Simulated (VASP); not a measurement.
# Interstitial O in SnO2 (Cassiterite), part 3 of 11

Wanted: what interstitial O costs in SnO2 (Cassiterite) and how the lattice relaxes round it. The start is a cell from a database of measured crystal structures.

VASP 6.6.1, plane waves and PAW; the level of theory is named at each step.

So far. Step 2 (Relaxing the host crystal): The run ended after 4 ionic steps, 0.036 eV below its first step, once forces and stress met EDIFFG = -0.02. The relaxed cell has a = 4.772, c = 3.220 Å (conventional setting).

## Step 3: Screening in the host (continued)

Level of this step: PBEsol; plane waves and PAW (Sn, O) (VASP).

OUTCAR, selected parts (step 3):

```text
  LATTYP: Found a simple tetragonal cell.
 ALAT       =     4.7720842669
 C/A-ratio  =     0.6746838287

 Found     24 irreducible k-points:

   dimension x,y,z NGX =    32 NGY =   32 NGZ =   24
   dimension x,y,z NGXF=    64 NGYF=   64 NGZF=   48

   ENCUT  =  400.0 eV  29.40 Ry    5.42 a.u.   7.78  7.78  5.25*2*pi/ulx,y,z

   NELECT =      32.0000    total number of electrons

  Total       -2.4390514     -2.4390514     -2.4154264      0.0000000      0.0000000      0.0000000
  in kB      -53.2975099    -53.2975099    -52.7812637      0.0000000      0.0000000      0.0000000
  external PRESSURE =     -53.1254279 kB  Pullay stress =       0.0000000 kB

  energy-cutoff  :      400.00
  volume of cell :       73.32
      direct lattice vectors                 reciprocal lattice vectors
     4.772084267  0.000000000  0.000000000     0.209552041  0.000000000  0.000000000
     0.000000000  4.772084267  0.000000000     0.000000000  0.209552041  0.000000000
     0.000000000  0.000000000  3.219648084     0.000000000  0.000000000  0.310592951

 POSITION                                       TOTAL-FORCE (eV/Angst)
 -----------------------------------------------------------------------------------
      2.38604      2.38604      1.60982        -0.000000      0.000000      0.000000
      0.00000      0.00000      0.00000        -0.000000      0.000000      0.000000
      3.84832      0.92377      1.60982        -0.023911      0.023911      0.000000
      3.30981      3.30981      0.00000         0.023911      0.023911      0.000000
      0.92377      3.84832      1.60982         0.023911     -0.023911      0.000000
      1.46228      1.46228      0.00000        -0.023911     -0.023911      0.000000
 -----------------------------------------------------------------------------------
    total drift:                                0.000000     -0.000000      0.000000

 MACROSCOPIC STATIC DIELECTRIC TENSOR (including local field effects in DFT)
 ------------------------------------------------------
           4.514760    -0.000000     0.000000
           0.000000     4.514760     0.000000
           0.000000     0.000000     4.663336
 ------------------------------------------------------

 PIEZOELECTRIC TENSOR (including local field effects)  for field in x, y, z        (C/m^2)
          XX          YY          ZZ          XY          YZ          ZX
  --------------------------------------------------------------------------------
  x     0.00000     0.00000     0.00000     0.00000     0.00000     0.00000
  y     0.00000     0.00000     0.00000     0.00000     0.00000     0.00000
  z     0.00000     0.00000     0.00000     0.00000     0.00000     0.00000

 BORN EFFECTIVE CHARGES (including local field effects) (in |e|, cummulative output)
 ---------------------------------------------------------------------------------
 ion    1
    1     4.10918    -0.45876     0.00000
    2    -0.45876     4.10918     0.00000
    3     0.00000     0.00000     4.50738
 ion    2
    1     4.10918     0.45876     0.00000
    2     0.45876     4.10918     0.00000
    3     0.00000     0.00000     4.50738
 ion    3
    1    -2.05459     0.72956     0.00000
    2     0.72956    -2.05459     0.00000
    3     0.00000     0.00000    -2.25369
 ion    4
    1    -2.05459    -0.72956     0.00000
    2    -0.72956    -2.05459     0.00000
    3     0.00000     0.00000    -2.25369
 ion    5
    1    -2.05459     0.72956     0.00000
    2     0.72956    -2.05459     0.00000
    3     0.00000     0.00000    -2.25369
 ion    6
    1    -2.05459    -0.72956     0.00000
    2    -0.72956    -2.05459     0.00000
    3     0.00000     0.00000    -2.25369

 Eigenvectors and eigenvalues of the dynamical matrix
 ----------------------------------------------------

   1 f  =   22.418584 THz   140.860117 2PiTHz  747.803468 cm-1    92.715772 meV
             X         Y         Z           dx          dy          dz
      2.386042  2.386042  1.609824     0.000000    0.000000   -0.000000
      0.000000  0.000000  0.000000     0.000000    0.000000    0.000000
      3.848319  0.923766  1.609824    -0.353553    0.353553   -0.000000
      3.309808  3.309808  0.000000    -0.353553   -0.353553   -0.000000
      0.923766  3.848319  1.609824     0.353553   -0.353553    0.000000
      1.462276  1.462276  0.000000     0.353553    0.353553   -0.000000

   2 f  =   18.643240 THz   117.138930 2PiTHz  621.871541 cm-1    77.102210 meV
             X         Y         Z           dx          dy          dz
      2.386042  2.386042  1.609824     0.000000    0.000000   -0.000000
      0.000000  0.000000  0.000000     0.000000    0.000000   -0.000000
      3.848319  0.923766  1.609824     0.353553   -0.353553   -0.000000
      3.309808  3.309808  0.000000    -0.353553   -0.353553    0.000000
      0.923766  3.848319  1.609824    -0.353553    0.353553   -0.000000
      1.462276  1.462276  0.000000     0.353553    0.353553    0.000000

   3 f  =   17.571207 THz   110.403151 2PiTHz  586.112384 cm-1    72.668641 meV
             X         Y         Z           dx          dy          dz
      2.386042  2.386042  1.609824     0.179501    0.002554    0.000000
      0.000000  0.000000  0.000000     0.199498   -0.087093   -0.000000
      3.848319  0.923766  1.609824    -0.345291    0.448148   -0.000000
      3.309808  3.309808  0.000000    -0.171056   -0.332973    0.000000
[...]
1.462276  1.462276  0.000000    -0.000000   -0.000000    0.478204

   6 f  =   13.896103 THz    87.311792 2PiTHz  463.524110 cm-1    57.469639 meV
             X         Y         Z           dx          dy          dz
      2.386042  2.386042  1.609824    -0.000000   -0.000000   -0.000000
      0.000000  0.000000  0.000000    -0.000000   -0.000000   -0.000000
      3.848319  0.923766  1.609824     0.000000    0.000000    0.705728
      3.309808  3.309808  0.000000    -0.000000    0.000000    0.044141
      0.923766  3.848319  1.609824    -0.000000   -0.000000   -0.705728
      1.462276  1.462276  0.000000     0.000000   -0.000000   -0.044141

   7 f  =   13.896103 THz    87.311792 2PiTHz  463.524110 cm-1    57.469639 meV
             X         Y         Z           dx          dy          dz
      2.386042  2.386042  1.609824     0.000000    0.000000    0.000000
      0.000000  0.000000  0.000000     0.000000    0.000000    0.000000
      3.848319  0.923766  1.609824    -0.000000   -0.000000   -0.044141
      3.309808  3.309808  0.000000    -0.000000   -0.000000    0.705728
      0.923766  3.848319  1.609824     0.000000    0.000000    0.044141
      1.462276  1.462276  0.000000    -0.000000   -0.000000   -0.705728

   8 f  =   13.725445 THz    86.239517 2PiTHz  457.831580 cm-1    56.763856 meV
             X         Y         Z           dx          dy          dz
      2.386042  2.386042  1.609824     0.000000   -0.000000   -0.325955
      0.000000  0.000000  0.000000    -0.000000    0.000000   -0.325955
      3.848319  0.923766  1.609824    -0.000000   -0.000000    0.443708
      3.309808  3.309808  0.000000    -0.000000    0.000000    0.443708
      0.923766  3.848319  1.609824     0.000000    0.000000    0.443708
      1.462276  1.462276  0.000000     0.000000   -0.000000    0.443708

   9 f  =   10.274059 THz    64.553817 2PiTHz  342.705723 cm-1    42.490075 meV
             X         Y         Z           dx          dy          dz
      2.386042  2.386042  1.609824    -0.000000    0.000000    0.000000
      0.000000  0.000000  0.000000     0.000000   -0.000000   -0.000000
      3.848319  0.923766  1.609824     0.353553    0.353553    0.000000
      3.309808  3.309808  0.000000     0.353553   -0.353553    0.000000
      0.923766  3.848319  1.609824    -0.353553   -0.353553   -0.000000
      1.462276  1.462276  0.000000    -0.353553    0.353553    0.000000

  10 f  =    8.290388 THz    52.090047 2PiTHz  276.537593 cm-1    34.286276 meV
             X         Y         Z           dx          dy          dz
      2.386042  2.386042  1.609824     0.329538   -0.661071    0.000000
      0.000000  0.000000  0.000000    -0.171987    0.598330   -0.000000
      3.848319  0.923766  1.609824    -0.085827   -0.011174   -0.000000
      3.309808  3.309808  0.000000    -0.128756    0.096626    0.000000
      0.923766  3.848319  1.609824    -0.085827   -0.011174   -0.000000
      1.462276  1.462276  0.000000    -0.128756    0.096626    0.000000

  11 f  =    8.290388 THz    52.090047 2PiTHz  276.537593 cm-1    34.286276 meV
             X         Y         Z           dx          dy          dz
      2.386042  2.386042  1.609824     0.598330    0.171987   -0.000000
      0.000000  0.000000  0.000000    -0.661071   -0.329538    0.000000
      3.848319  0.923766  1.609824     0.096626    0.128756    0.000000
      3.309808  3.309808  0.000000    -0.011174    0.085827    0.000000
      0.923766  3.848319  1.609824     0.096626    0.128756    0.000000
      1.462276  1.462276  0.000000    -0.011174    0.085827    0.000000

  12 f  =    6.581630 THz    41.353604 2PiTHz  219.539561 cm-1    27.219424 meV
             X         Y         Z           dx          dy          dz
      2.386042  2.386042  1.609824    -0.035900   -0.106449    0.000000
      0.000000  0.000000  0.000000     0.297259   -0.313696   -0.000000
      3.848319  0.923766  1.609824     0.071676    0.130892    0.000000
      3.309808  3.309808  0.000000    -0.427808    0.441605    0.000000
      0.923766  3.848319  1.609824     0.071676    0.130892   -0.000000
      1.462276  1.462276  0.000000    -0.427808    0.441605    0.000000

  13 f  =    6.581630 THz    41.353604 2PiTHz  219.539561 cm-1    27.219424 meV
             X         Y         Z           dx          dy          dz
      2.386042  2.386042  1.609824     0.313696    0.297259   -0.000000
      0.000000  0.000000  0.000000     0.106449   -0.035900    0.000000
      3.848319  0.923766  1.609824    -0.441605   -0.427808    0.000000
      3.309808  3.309808  0.000000    -0.130892    0.071676   -0.000000
      0.923766  3.848319  1.609824    -0.441605   -0.427808   -0.000000
      1.462276  1.462276  0.000000    -0.130892    0.071676    0.000000
    [... 43 further lines ...]
      0.923766  3.848319  1.609824    -0.000000   -0.000000    0.230485
      1.462276  1.462276  0.000000    -0.000000   -0.000000    0.230485

 MACROSCOPIC STATIC DIELECTRIC TENSOR IONIC CONTRIBUTION
 ------------------------------------------------------
           8.598006     0.000000     0.000000
           0.000000     8.598006     0.000000
           0.000000     0.000000     5.159168
 ------------------------------------------------------

 ELASTIC MODULI CONTR FROM IONIC RELAXATION (kBar)
 Direction    XX          YY          ZZ          XY          YZ          ZX
 --------------------------------------------------------------------------------
 XX         -59.9879     41.4439    -43.5303      0.0000      0.0000     -0.0000
 YY          41.4439    -59.9879    -43.5303     -0.0000     -0.0000      0.0000
 ZZ         -43.5303    -43.5303   -204.3677      0.0000      0.0000     -0.0000
 XY           0.0000     -0.0000     -0.0000    -29.3686      0.0000     -0.0000
 YZ           0.0000     -0.0000      0.0000      0.0000   -188.1847     -0.0000
 ZX          -0.0000      0.0000     -0.0000     -0.0000     -0.0000   -234.8131
 --------------------------------------------------------------------------------

 PIEZOELECTRIC TENSOR IONIC CONTR  for field in x, y, z        (C/m^2)
          XX          YY          ZZ          XY          YZ          ZX
  --------------------------------------------------------------------------------
  x    -0.00000     0.00000     0.00000     0.00000    -0.00000    -0.00000
  y    -0.00000     0.00000     0.00000     0.00000     0.00000    -0.00000
  z    -0.00000     0.00000     0.00000    -0.00000    -0.00000    -0.00000

[... 3 parts as in an earlier step ...]

[... 3 further parts left out ...]
```

CONTCAR:

```
SnO2
   1.00000000000000
     4.7720842669000003    0.0000000000000000    0.0000000000000000
     0.0000000000000000    4.7720842669000003    0.0000000000000000
     0.0000000000000000    0.0000000000000000    3.2196480841000001
  Sn              O
     2     4
Direct
     0.5000000000000000    0.5000000000000000    0.5000000000000000
     0.0000000000000000    0.0000000000000000    0.0000000000000000
     0.8064230228999989    0.1935769771000011    0.5000000000000000
     0.6935769771000011    0.6935769771000011    0.0000000000000000
     0.1935769771000011    0.8064230228999989    0.5000000000000000
     0.3064230228999989    0.3064230228999989    0.0000000000000000
```

Energies printed during the response cycles are not total energies of the cell. With a direct gap this small, the dielectric response converges slowly with the mesh, so tensor and charges are uncertain; a mesh that holds the point of the least gap tends to give too large a tensor.

This step gave:

```yaml
pressure_of_the_cell: -5.313 GPa
largest_force_of_the_cell: 0.03382 eV/Å
fermi_energy: 4.056 eV
gap_on_the_k_mesh: 0.8676 eV
least_direct_gap_on_the_k_mesh: 0.8676 eV
```

Electronic dielectric tensor with local fields:

```
4.51 0.00 0.00
0.00 4.51 0.00
0.00 0.00 4.66
```

Ionic part of the static dielectric tensor:

```
8.60 0.00 0.00
0.00 8.60 0.00
0.00 0.00 5.16
```

Born effective charge (e), principal values of the symmetric part by kind of site:

| atom | atoms with these values | low | middle | high | mean |
| --- | --- | --- | --- | --- | --- |
| Sn1 | 2 | 3.65 | 4.51 | 4.57 | 4.24 |
| O3 | 4 | -2.78 | -2.25 | -1.33 | -2.12 |

In full for O3:

```
-2.05  0.73  0.00
 0.73 -2.05  0.00
 0.00  0.00 -2.25
```

Lines of the infrared spectrum (strongest = 100):

| position (cm⁻¹) | lines merged | squared mode dipole, relative |
| --- | --- | --- |
| 105 | 1 | 0.0 |
| 144 | 1 | 0.0 |
| 220 | 2 | 44 |
| 277 | 2 | 10 |
| 343 | 1 | 0.0 |
| 458 | 1 | 84 |
| 464 | 2 | 0.0 |
| 552 | 1 | 0.0 |
| 586 | 2 | 100 |
| 622 | 1 | 0.0 |
| 748 | 1 | 0.0 |

The electrons screen with a mean of 4.56 and the ions add 7.45; the sum enters the correction.

Wall times in the study that this comes from, which may hold more runs than are used here (VASP), all on 8 MPI ranks of Intel Xeon Platinum 8488C (Sapphire Rapids), shared host:

| run | level | formula | atoms | charge | k-mesh | cutoff | wall time |
| --- | --- | --- | --- | --- | --- | --- | --- |
| cell relaxation | PBEsol | SnO2 | 6 | 0 | 4×4×6 | 520 eV | 25 s |
| DFPT phonons and dielectric response | PBEsol | SnO2 | 6 | 0 | 5×5×7 | 400 eV | 2.8 min |
| SCF | PBEsol | SnO2 | 72 | 0 | 1×1×1 | 400 eV | 27 s |
| relaxation of atoms | PBEsol, spin-polarised | O | 2 | 0 | 1×1×1 | 400 eV | 33 s |
| cell relaxation | PBEsol | Sn | 2 | 0 | 10×10×10 | 400 eV | 18 s |
| relaxation of atoms | PBEsol | Sn24O49 | 73 | 0 | 1×1×1 | 400 eV | 10 min |
| relaxation of atoms | PBEsol, spin-polarised | Sn24O49 | 73 | -1 | 1×1×1 | 400 eV | 74 s |
| relaxation of atoms | PBEsol | Sn24O49 | 73 | -2 | 1×1×1 | 400 eV | 5.3 min |

Unfinished runs aren't counted, among them the first legs of relaxations that had to be continued: 11 min for Sn24O49 and 18 min for Sn24O49.

## Correction: too coarse a k mesh for the dielectric tensor

The dielectric tensor of the dielectric run of SnO2 at PBEsol comes from a 5×5×7 mesh. It converges far more slowly with the k mesh than the energy does, because the transitions with the least energy weigh most and often lie in a small part of the zone. VASP doesn't warn of that, so only denser meshes can show it.

The rerun has a denser mesh (without the modes, to save time). Changes to INCAR:

```diff
-IBRION = 8
-NSW = 1
```

KPOINTS:

```
Automatic mesh
0
Gamma
10 10 14
0 0 0
```

The runs side by side:

| run | k mesh | ε∞ xx | ε∞ zz | Born charge xx of the first Sn (e) | Born charge zz of the first Sn (e) | wall time |
| --- | --- | --- | --- | --- | --- | --- |
| first run | 5×5×7 | 4.515 | 4.663 | 4.109 | 4.507 | 2.8 min |
| the same again | 5×5×7 | 4.515 | 4.663 | 4.109 | 4.507 | 1.9 min |
| test | 8×8×11 | 4.388 | 4.631 | 4.110 | 4.507 | 1.8 min |
| rerun | 10×10×14 | 4.379 | 4.630 | 4.110 | 4.507 | 3 min |

The last step of the series changes these results by at most 0.009 in ε∞ and 0.001 e, which is about how well the rerun is converged in this setting. The first run was on 8 MPI ranks of Intel Xeon Platinum 8488C (Sapphire Rapids), shared host. The new runs used another build of VASP 6.6.1, on 16 MPI ranks of AMD EPYC (Zen 3) in a virtual machine, shared host.

ε∞ xx goes from 4.515 to 4.379 (-3.0 %). These values supersede the first ones. Other numbers and conclusions that rest on the first run may be off too.

(Continued in part 4 of 11.)

[Lines on the potential files, build, host, timing and source positions are cut from VASP's logs without a mark.]

[Logs are printed without paths, hosts, clocks, repeated set-up lines and the standing remarks that a program may print on its own settings, such as how far it seeks lower states.]

[Hosts, paths, dates, database ids (printed as entryN), source tags and the programs' standing remarks are cut or masked in the printed files.]

[In band tables of VASP the shares of atoms and orbitals are scaled to a sum of 1 inside the atoms' spheres.]

[Runs that stopped without an error message from VASP are left out.]
